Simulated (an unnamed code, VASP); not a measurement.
# Cross-check of HfTe between VASP and the unnamed code

Wanted: the spread between two codes on one cell, functional and k mesh. The cell is invented: As first built, before any earlier steps moved the atoms or strained the cell (in the runner's words): it takes the CeTe structure with some of its atoms replaced by other elements, volume scaled by an estimate. It may not be a known or stable phase. The cell is taken from a series of VASP runs on this material, whose earlier steps may have relaxed, scaled or displaced it; both programs get it as it stands. Valence electrons are named where the data sets of a main pair hold unlike numbers.

Calculated with the unnamed code; plane waves, with VASP 6.6.1 beside it; RPBE with D4 and r2SCAN.

## (1) Starting point

The structure is cubic, space group Fm-3m (No. 225). Conventional cell: a = 5.758 Å, b = 5.758 Å, c = 5.758 Å, α = 90.00°, β = 90.00°, γ = 90.00°. Nearest to Hf lie 6 Te at 2.88 Å. Nearest to Te lie 6 Hf at 2.88 Å. As first built, before any earlier steps moved the atoms or strained the cell (in the runner's words): sites of the CeTe structure (space group 225) filled with other elements, volume scaled by an estimate. Farther neighbours and most contacts between anions are not listed.

## (2) VASP: band structure, RPBE with D4

With cell and atoms fixed, the geometry can't cause a difference; cores, projectors, grids and the points listed under the comparison can.

Lines of VASP's logs that name or quote its potential files are left out.

INCAR reads:

```
SYSTEM = HfTe
PREC = Accurate
ENCUT = 400
EDIFF = 1E-06
NELM = 100
ISMEAR = 0
SIGMA = 0.05
LREAL = .FALSE.
ALGO = Normal
GGA = RP
IVDW = 13
LORBIT = 11
LWAVE = .FALSE.
LCHARG = .FALSE.
```

POSCAR reads:

```
HfTe
1.0
    0.0000000000      2.8789042344      2.8789042344
    2.8789042344      0.0000000000      2.8789042344
    2.8789042344      2.8789042344      0.0000000000
Hf Te
1 1
Direct
    0.0000000000      0.0000000000      0.0000000000
    0.5000000000      0.5000000000      0.5000000000
```

KPOINTS reads:

```
Automatic mesh
0
Gamma
7 7 7
0 0 0
```

KPOINTS_OPT reads:

```
Line mode
16
Line-mode
Reciprocal
  0.00000000   0.00000000   0.00000000 GAMMA
  0.50000000   0.00000000   0.50000000 X

  0.50000000   0.00000000   0.50000000 X
  0.50000000   0.25000000   0.75000000 W

  0.50000000   0.25000000   0.75000000 W
  0.37500000   0.37500000   0.75000000 K

  0.37500000   0.37500000   0.75000000 K
  0.00000000   0.00000000   0.00000000 GAMMA

  0.00000000   0.00000000   0.00000000 GAMMA
  0.50000000   0.50000000   0.50000000 L

  0.50000000   0.50000000   0.50000000 L
  0.62500000   0.25000000   0.62500000 U

  0.62500000   0.25000000   0.62500000 U
  0.50000000   0.25000000   0.75000000 W

  0.50000000   0.25000000   0.75000000 W
  0.50000000   0.50000000   0.50000000 L

  0.50000000   0.50000000   0.50000000 L
  0.37500000   0.37500000   0.75000000 K

  0.62500000   0.25000000   0.62500000 U
  0.50000000   0.00000000   0.50000000 X
```

PAW data sets: Hf_pv and Te (PBE family, release 64).

Launch:

```console
$ mpirun -np 1 vasp_std
```

Numbers of over 12 decimals in the logs are rounded to 6 here.

The log of the run:

```text
[banner, memory and clock lines left out]
running    1 mpi-ranks, on    1 nodes
 distrk:  each k-point on    1 cores,    1 groups
 distr:  one band on    1 cores,    1 groups

 POSCAR found type information on POSCAR HfTe
 POSCAR found :  2 types and       2 ions
|                                                                             |
|               ----> ADVICE to this user running VASP <----                  |
|                                                                             |
|     You enforced a specific xc type in the INCAR file but a different       |
|     [... a line on the potential file left out ...]
|     I HOPE YOU KNOW WHAT YOU ARE DOING!                                     |
|                                                                             |

 LDA part: xc-table for (Slater+PW92), standard interpolation
 POSCAR, INCAR and KPOINTS ok, starting setup
 FFT: planning ... GRIDC
 FFT: planning ... GRID_SOFT
 FFT: planning ... GRID
 WAVECAR not read
 entering main loop
       N       E                     dE             d eps       ncg     rms          rms(c)
DAV:   1     0.372332626397E+02    0.37233E+02   -0.68954E+03   488   0.952E+02
DAV:   2    -0.108214978921E+02   -0.48055E+02   -0.45377E+02   592   0.186E+02
DAV:   3    -0.129194677372E+02   -0.20980E+01   -0.20458E+01   652   0.309E+01
[... 6 lines left out ...]
DAV:  10    -0.124839288619E+02    0.42661E-05   -0.69355E-05   564   0.606E-02    0.387E-02
DAV:  11    -0.124839318748E+02   -0.30129E-05   -0.57516E-06   560   0.187E-02    0.162E-02
DAV:  12    -0.124839314255E+02    0.44933E-06   -0.11043E-06   316   0.556E-03
|                                                                             |
|           W    W    AA    RRRRR   N    N  II  N    N   GGGG   !!!           |
|           W    W   A  A   R    R  NN   N  II  NN   N  G    G  !!!           |
|           W    W  A    A  R    R  N N  N  II  N N  N  G       !!!           |
|           W WW W  AAAAAA  RRRRR   N  N N  II  N  N N  G  GGG   !            |
|           WW  WW  A    A  R   R   N   NN  II  N   NN  G    G                |
|           W    W  A    A  R    R  N    N  II  N    N   GGGG   !!!           |
|                                                                             |
|     Your highest band is occupied at some k-points! Unless you are          |
|     performing a calculation for an insulator or semiconductor, without     |
|     unoccupied bands, you have included TOO FEW BANDS!! Please increase     |
|     the parameter NBANDS in file INCAR to ensure that the highest band      |
|     is unoccupied at all k-points. It is always recommended to include      |
|     a few unoccupied bands to accelerate the convergence of                 |
|     molecular-dynamics runs (even for insulators or semiconductors),        |
|     since the presence of unoccupied bands improves wavefunction            |
|     prediction and helps to suppress 'band-crossings'.                      |
|                                                                             |

   1 F= -.13878644E+02 E0= -.13877030E+02  d E =-.322752E-02
 Start KPOINTS_OPT (optional k-point list driver)
k-point batch [1-20\160]
       N       E                     dE             ncg
DAV:   1    -0.122104496565E+04   -0.64964E+04      488
DAV:   2    -0.216703010203E+04   -0.94599E+03      632
DAV:   3    -0.220621855002E+04   -0.39188E+02      572
[... 3 lines left out ...]
DAV:   7    -0.220703537262E+04   -0.21500E-04      504
DAV:   8    -0.220703537377E+04   -0.11534E-05      360
DAV:   9    -0.220703537388E+04   -0.11109E-06      276
[...]
k-point batch [141-160\160]
       N       E                     dE             ncg
DAV:   1    -0.135903292016E+04   -0.11759E+05      496
DAV:   2    -0.226472907896E+04   -0.90570E+03      612
DAV:   3    -0.230180212119E+04   -0.37073E+02      584
DAV:   4    -0.230240231699E+04   -0.60020E+00      588
DAV:   5    -0.230241705181E+04   -0.14735E-01      616
DAV:   6    -0.230241758653E+04   -0.53472E-03      632
DAV:   7    -0.230241759730E+04   -0.10768E-04      548
DAV:   8    -0.230241759742E+04   -0.11970E-06      380
```

From OUTCAR (step 2):

```text
ion  position               nearest neighbor table
   1  0.000  0.000  0.000-   2 2.88   2 2.88   2 2.88   2 2.88   2 2.88   2 2.88
   2  0.500  0.500  0.500-   1 2.88   1 2.88   1 2.88   1 2.88   1 2.88   1 2.88

  LATTYP: Found a face centered cubic cell.
 ALAT       =     5.7578084688

 Subroutine GETGRP returns: Found 48 space group operations
 (whereof 48 operations were pure point group operations)

The static configuration has the point symmetry O_h .

 Found     20 irreducible k-points:

   k-points           NKPTS =     20   k-points in BZ     NKDIM =     20   number of bands    NBANDS=     12

   dimension x,y,z NGX =    28 NGY =   28 NGZ =   28
   dimension x,y,z NGXF=    56 NGYF=   56 NGZF=   56

   ENCUT  =  400.0 eV  29.40 Ry    5.42 a.u.   6.64  6.64  6.64*2*pi/ulx,y,z

   NELECT =      16.0000    total number of electrons

 k-points in reciprocal lattice and weights: Automatic mesh
   0.00000000  0.00000000  0.00000000       0.003
   0.14285714  0.00000000  0.00000000       0.023
   0.28571429  0.00000000  0.00000000       0.023
   0.42857143  0.00000000  0.00000000       0.023
   0.14285714  0.14285714  0.00000000       0.017
   0.28571429  0.14285714  0.00000000       0.070
   0.42857143  0.14285714  0.00000000       0.070
  -0.42857143  0.14285714  0.00000000       0.070
  -0.28571429  0.14285714  0.00000000       0.070
[...]
-0.42857143  0.42857143  0.14285714       0.070
  -0.28571429  0.42857143  0.14285714       0.070

 average (electrostatic) potential at core
       1 -35.3315       2 -87.4467

 E-fermi :   8.6749

 k-point     1 :       0.0000    0.0000    0.0000
  band No.  band energies     occupation
    ...
      8       7.5126      2.00000
      9       7.5126      2.00000
     10       7.5126      2.00000
     11       8.1286      2.00000
     12       8.1286      2.00000

 k-point     2 :       0.1429    0.0000    0.0000
  band No.  band energies     occupation
    ...
      6       5.4386      2.00000
      7       5.4386      2.00000
      8       7.8558      2.00000
      9       7.8558      2.00000
     10       7.9803      2.00000
     11       9.4439      0.00000
     12       9.4439      0.00000

 k-point     3 :       0.2857    0.0000    0.0000
  band No.  band energies     occupation
    ...
      6       4.3855      2.00000
      7       4.3855      2.00000
      8       8.3669      2.00000
      9       8.6003      1.96506
     10       8.6003      1.96506
     11      11.5370      0.00000
     12      11.5370      0.00000

  DFT-D4 for vdW energy calculation

  Edisp (eV):   -1.39471

  Total      -0.01054    -0.01054    -0.01054    -0.00000    -0.00000    -0.00000
  in kB      -0.35370    -0.35370    -0.35370    -0.00000    -0.00000    -0.00000
  external pressure =       -0.35 kB  Pullay stress =        0.00 kB

  energy-cutoff  :      400.00
  volume of cell :       47.72
      direct lattice vectors                 reciprocal lattice vectors
     0.000000000  2.878904234  2.878904234    -0.173677191  0.173677191  0.173677191
     2.878904234  0.000000000  2.878904234     0.173677191 -0.173677191  0.173677191
     2.878904234  2.878904234  0.000000000     0.173677191  0.173677191 -0.173677191

 POSITION                                       TOTAL-FORCE (eV/Angst)
 -----------------------------------------------------------------------------------
      0.00000      0.00000      0.00000         0.000000     -0.000000      0.000000
      2.87890      2.87890      2.87890        -0.000000      0.000000     -0.000000
 -----------------------------------------------------------------------------------
    total drift:                               -0.000000      0.000000      0.000000

  FREE ENERGIE OF THE ION-ELECTRON SYSTEM (eV)
  ---------------------------------------------------
  free  energy   TOTEN  =       -13.8786437105 eV

  energy  without entropy=      -13.8754161859  energy(sigma->0) =      -13.87702995

 total charge
# of ion       s       p       d       tot
------------------------------------------
    1        0.265   6.262   1.689   8.215
    2        1.325   2.120   0.103   3.548
--------------------------------------------------
tot          1.590   8.381   1.792  11.763

[... 3 further parts left out ...]
```

The k-mesh is coarse for a metal. Spin-orbit coupling is off here; with elements this heavy it splits and shifts levels by tenths of an eV or more. Harder data sets than Hf_pv exist (the GW ones), and pressures, volumes and forces can shift noticeably with them. The PAW data sets were made with PBE, which is usual practice but a small mismatch for other functionals.

## (3) the unnamed code: band structure, RPBE with D4

The unnamed code runs on its default PAW (the set named soft_2) files.

The same cell, functional, mesh and smearing now go to the unnamed code, which takes its cutoff from its data sets.

input.yaml reads:

```yaml
crystal:
  lattice:
    - [0.0, 2.8789042344, 2.8789042344]
    - [2.8789042344, 0.0, 2.8789042344]
    - [2.8789042344, 2.8789042344, 0.0]
  atoms:
    - { symbol: Hf, position: [0.0, 0.0, 0.0] }
    - { symbol: Te, position: [0.5, 0.5, 0.5] }
hamiltonian:
  xc: rpbe
  pseudopotentials: { kind: paw }
  dispersion: d4
kpoints:
  mp_grid: { grid: [7, 7, 7] }
  band_path:
    path:
      - [0.0, 0.0, 0.0]
      - [0.16667, 0.0, 0.16667]
      - [0.33333, 0.0, 0.33333]
      - [0.5, 0.0, 0.5]
      - [0.5, 0.08333, 0.58333]
      - [0.5, 0.18333, 0.68333]
      - [0.5, 0.25, 0.75]
      - [0.45, 0.3, 0.75]
      - [0.40833, 0.34167, 0.75]
      - [0.35, 0.35, 0.7]
      - [0.225, 0.225, 0.45]
      - [0.075, 0.075, 0.15]
      - [0.03333, 0.03333, 0.03333]
      - [0.23333, 0.23333, 0.23333]
      - [0.4, 0.4, 0.4]
      - [0.51667, 0.46667, 0.51667]
      - [0.55833, 0.38333, 0.55833]
      - [0.60833, 0.28333, 0.60833]
      - [0.60833, 0.25, 0.64167]
      - [0.55833, 0.25, 0.69167]
      - [0.51667, 0.25, 0.73333]
      - [0.5, 0.3, 0.7]
      - [0.5, 0.38333, 0.61667]
      - [0.5, 0.48333, 0.51667]
      - [0.475, 0.475, 0.55]
      - [0.425, 0.425, 0.65]
      - [0.38333, 0.38333, 0.73333]
      - [0.59167, 0.18333, 0.59167]
      - [0.55, 0.1, 0.55]
      - [0.5, 0.0, 0.5]
    npoints: 1
scf:
  occupations: { method: gaussian, width: 0.05 }
  n_extra_bands: 7
output:
  forces: true
  stress: true
  eigenvalues: true
```

Launch:

```console
$ dft run input.yaml --threads 2 --pin off --max-ram 4608MiB --backend cpu --events-out ev --progress --plain --runs-dir out
```

The log of the run:

```text
scf.n_extra_bands = 7 over 21 filled bands (N_el = 42.0): the run solves 28 bands
Engine: dft, aarch64-unknown-linux-gnu
Pseudopotentials: kind: paw
Pseudopotential: Hf, paw, valence charge 26, recommended cutoff 420 eV (normal), Hf.paw
Pseudopotential: Te, paw, valence charge 16, recommended cutoff 420 eV (normal), Te.paw
[... 3 lines left out ...]
  exchange = rpbe_x(kappa = kappa, mu = beta*pi^2/3)
  correlation = pbe_c(beta = beta)
Crystal: 2 atoms, lattice volume = 47.721 Å³
Basis set: ecut = 420 eV, 941 PW (Γ), exchange–correlation on 60×60×60 points (8 copies of the dense FFT grid, shifted against one another)
Bands: 28, of which v1, the nominal top of the filled ones, is band 21 counted from 1 (20 counted from 0)
Symmetry: 48 space group operations
Space group: Fm-3m (ITA 225), of the structure as read, at distance tolerance 3.6e-5 Å
k-points: 20 of 343
Non-local potential: Hf, projectors of the file, l = 0: 3, l = 1: 2, l = 2: 2, l = 3: 3
Non-local potential: Te, projectors of the file, l = 0: 2, l = 1: 2, l = 2: 2, l = 3: 2
PAW form: soft (Blöchl's): semilocal exchange-correlation on the pseudo side does not see the compensation charge
PAW frozen core: Hf, regenerated for the run's functional, and the local potential with it (the file was generated under x = pbe(κ = 0.804, μ = 0.219515), c = pbe(β = 0.066725))
PAW frozen core: Te, regenerated for the run's functional, and the local potential with it (the file was generated under x = pbe(κ = 0.804, μ = 0.219515), c = pbe(β = 0.066725))
PAW one-centre angular grid: Hf, 590 points (default); XC on 64 Gauss nodes
PAW one-centre angular grid: Te, 590 points (default); XC on 64 Gauss nodes
Initial density: superposition of atomic densities (neutral atoms: chi_scale 0, normalization atom), corrected by the library's trained network
Initial wavefunctions: pseudopotential atomic-orbital guess
Functional: x = rpbe, c = pbe(β = 0.066725)
SCF iter   1: F=—  HF=-22724.164710 eV  |F-HF|=—  |Δ(HF+E_count)|=         —  Δρ=3.31e-3  dr2=6.81e-3  ethr=1.77e-3  ⟨swp⟩=6.0  Hψ=2351  notcnv=0
preconditioner: auto → Kerker (q_TF=auto, 2.671 Å⁻¹)  [metal: Δε(μ)=0.020 eV  Ē_g=13.707 eV  σ=0.050 eV  W_gap=0.22  n_scr=14 (ndim 8)  ℏωp=26.3 eV  f_vac=0.000  D(μ)=2.54/eV (n_scr^D=26)]
SCF iter   2: F=—  HF=-22724.163902 eV  |F-HF|=—  |Δ(HF+E_count)|=   8.08e-4  Δρ=2.02e-3  dr2=2.62e-3  ethr=1.62e-5  ⟨swp⟩=2.0  Hψ=904  notcnv=0  defer=2
SCF iter   3: F=—  HF=-22724.163547 eV  |F-HF|=—  |Δ(HF+E_count)|=   3.55e-4  Δρ=3.45e-4  dr2=8.25e-5  ethr=6.25e-6  ⟨swp⟩=2.1  Hψ=757  notcnv=0  defer=3
SCF iter   4: F=—  HF=-22724.163468 eV  |F-HF|=—  |Δ(HF+E_count)|=   7.92e-5  Δρ=2.89e-4  dr2=5.76e-5  ethr=1.96e-7  ⟨swp⟩=2.0  Hψ=953  notcnv=0  defer=3
SCF iter   5: F=—  HF=-22724.163454 eV  |F-HF|=—  |Δ(HF+E_count)|=   1.39e-5  Δρ=9.61e-5  dr2=7.61e-6  ethr=1.37e-7  ⟨swp⟩=3.0  Hψ=848  notcnv=0  defer=3
SCF iter   6: F=—  HF=-22724.163453 eV  |F-HF|=—  |Δ(HF+E_count)|=   4.79e-7  Δρ=3.54e-5  dr2=7.44e-7  ethr=1.81e-8  ⟨swp⟩=2.0  Hψ=766  notcnv=0  defer=3
SCF iter   7: F=-22724.163453 eV  HF=-22724.163453 eV  |F-HF|=1.70e-8  |Δ(HF+E_count)|=   4.96e-8  Δρ=8.18e-6  dr2=3.22e-8  ethr=2.38e-10  ⟨swp⟩=6.9  Hψ=2819  notcnv=0
SCF 1 converged in 7 iterations: F = -22724.163453 eV  dr2 = 3.22e-8
  greatest PAW one-centre occupation: 0.998 electrons in one spin orbital (limit 2), on the Hf atom at site 0 (counted from 0), in its partial waves of l = 3
NSCF: frozen V_eff on 30 k-points
SCF converged after 7 iterations
Free energy (F): -22724.163453 eV
Harris-Foulkes:  -22724.163453 eV  (|F-HF|=1.70e-8)
Internal energy: -22724.160250 eV  (E = F + TS)
E sigma→0 (E₀):  -22724.161852 eV
Entropy (-TS):   -0.003203 eV (-1.602 meV/atom)
Fermi energy:    17.710266 eV
--- Per-component energies (eV) ---
  E_band       = -207.373511
  E_kinetic    = 606.813665
  E_local      = -6585.993669  (includes V_loc(G=0)·N_el)
  E_nonlocal   = -1557.375834
  E_hartree    = 3326.556901
  E_xc         = -425.194761
  E_vxc        = -370.997333  (∫ρ·V_xc dr)
  E_paw        = -11610.354828  (= ΣΔE_a)
  E_vpaw       = 1047.063156  (= ΣTr[D̂ρ^β])
  E_aug_tail   = -0.000230  (compensation charges beyond the density's cutoff)
  E_ewald      = -6476.991441
  E_disp       = -1.395091  (pairwise vdW)
  E_core_change = -0.224961  (= ΣΔE_core)
  E_smearing   = -0.003203  (= −TS)
  E_closure    = -0.000000  (closes the sum)
  Σ components = -22724.163453   (vs F -22724.163453, Δ=0.00e0)
--- Forces (eV/Å), atoms counted from 1 ---
  atom   1  Hf    -0.00000000     0.00000000     0.00000000
  atom   2  Te     0.00000000    -0.00000000     0.00000000
  max |Σ_I F_I| component: 3.51e-29 eV/Å
--- Stress (GPa, compression-positive) ---
        0.377127      -0.000000       0.000000
        0.000000       0.377127       0.000000
       -0.000000      -0.000000       0.377127
  P = ⅓ Tr σ = 0.3771 GPa (3.771 kbar)
--- Band table (eV; the first three rows and the last of 20) ---
  k-point 0: bands = [... 17 lower, 15.4847, 15.4847, 15.4847, 16.5426, 16.5426, 16.5426, 17.1595, 17.1595, ... 3 higher]
  k-point 1: bands = [... 17 lower, 13.7329, 14.4733, 14.4733, 16.8878, 16.8878, 17.0162, 18.4803, 18.4803, ... 3 higher]
  k-point 2: bands = [... 17 lower, 11.5430, 13.4115, 13.4115, 17.4063, 17.6353, 17.6353, 20.5762, 20.5762, ... 3 higher]
  k-point 19: bands = [... 17 lower, 11.5228, 11.9340, 12.7027, 17.1530, 18.3782, 18.4652, 19.5432, 20.0373, ... 3 higher]
```

Run time: 4.2 s. Hardware: 2 threads of Arm Neoverse N1, shared host; peak memory 0.32 GiB; 5.3 s of CPU time.

In the SCF lines HF is the Harris–Foulkes energy and dr2 the Hartree energy of the density residual, in eV; the loop may stop once dr2 is under the threshold and the program's other checks hold. Hψ counts applications of the Hamiltonian.

## (4) Differences

Known differences besides the potentials themselves: the data sets hold 42 valence electrons in the unnamed code (on its default PAW (the set named soft_2) files) and 16 in VASP; the cutoff is 420 eV in the unnamed code and 400 eV in VASP; the unnamed code makes its cores anew for this functional, VASP keeps those of its PBE data sets; VASP leaves aspherical gradient terms in its spheres out (LASPH is not set), the unnamed code keeps them. Total energies have different zeros and are not compared.

The two programs side by side:

| quantity | unnamed code | VASP | difference |
| --- | --- | --- | --- |
| pressure (GPa) | 0.38 | -0.04 | +0.41 |

Levels from 3 eV below to 2 eV above the Fermi level differ by 3 meV r.m.s. and 8 meV at most; each VASP level is matched to the nearest of the unnamed code, which flatters the figure a little.

## A check: too few bands and LASPH was left off

The log of VASP's band run in step 2 has this warning:

```text
|     Your highest band is occupied at some k-points! Unless you are          |
|     performing a calculation for an insulator or semiconductor, without     |
|     unoccupied bands, you have included TOO FEW BANDS!! Please increase     |
|     the parameter NBANDS in file INCAR to ensure that the highest band      |
|     is unoccupied at all k-points. It is always recommended to include      |
|     a few unoccupied bands to accelerate the convergence of                 |
|     molecular-dynamics runs (even for insulators or semiconductors),        |
|     since the presence of unoccupied bands improves wavefunction            |
|     prediction and helps to suppress 'band-crossings'.                      |
```

With 12 bands, the top one holds electrons at some k points. With no empty band above it, the run can't tell whether further states should hold some too. If they should, the Fermi level and all that follows from it are off.

The input of the same run doesn't set LASPH, which is off by default. Inside the PAW spheres, exchange and correlation then miss part of what the density's non-spherical shape contributes. That usually matters most for d and f shells, such as those of Hf, and VASP doesn't warn of it.

The rerun has more bands and turns LASPH on. Changes to INCAR:

```diff
+KPAR = 2
+NBANDS = 32
+LASPH = .TRUE.
```

KPAR shares the k points among the ranks. Started by `mpirun -np 2 vasp_std`, it ends with:

```text
DAV:  11    -0.124839787148E+02   -0.41400E-05   -0.43572E-06  1520   0.882E-03    0.208E-02
DAV:  12    -0.124839773648E+02    0.13501E-05   -0.35109E-07  1136   0.318E-03    0.240E-03
DAV:  13    -0.124839772152E+02    0.14961E-06   -0.10756E-07   944   0.126E-03
   1 F= -.13878690E+02 E0= -.13877079E+02  d E =-.322148E-02
```

Before and after:

| run | bands | LASPH | pressure (GPa) |
| --- | --- | --- | --- |
| first run | 12 | off | -0.04 |
| the same again | 12 | off | -0.04 |
| test | 24 | on | -0.04 |
| rerun | 32 | on | -0.03 |

The last step of the series changes these results by at most 0.01 GPa, which is about how well the rerun is converged in these settings. The warning on the bands is gone from the rerun's log. The first run was on 1 MPI rank of Intel Xeon 6975P-C (Granite Rapids), shared host. The new runs used another build of VASP 6.6.1, on 2 MPI ranks of AMD EPYC (Zen 3) in a virtual machine, shared host.

The pressure goes from -0.04 to -0.03 GPa. The other numbers above are still those of the first settings.

(Continued in part 2 of 2.)

[Lines on the potential files, build, host, timing and source positions are cut from VASP's logs without a mark.]

[Logs are printed without paths, hosts, clocks, repeated set-up lines and the standing remarks that a program may print on its own settings, such as how far it seeks lower states.]

[Hosts, paths, dates, database ids (printed as entryN), source tags and the programs' standing remarks are cut or masked in the printed files.]

[VASP runs that did not converge can be left out without a line of their own.]
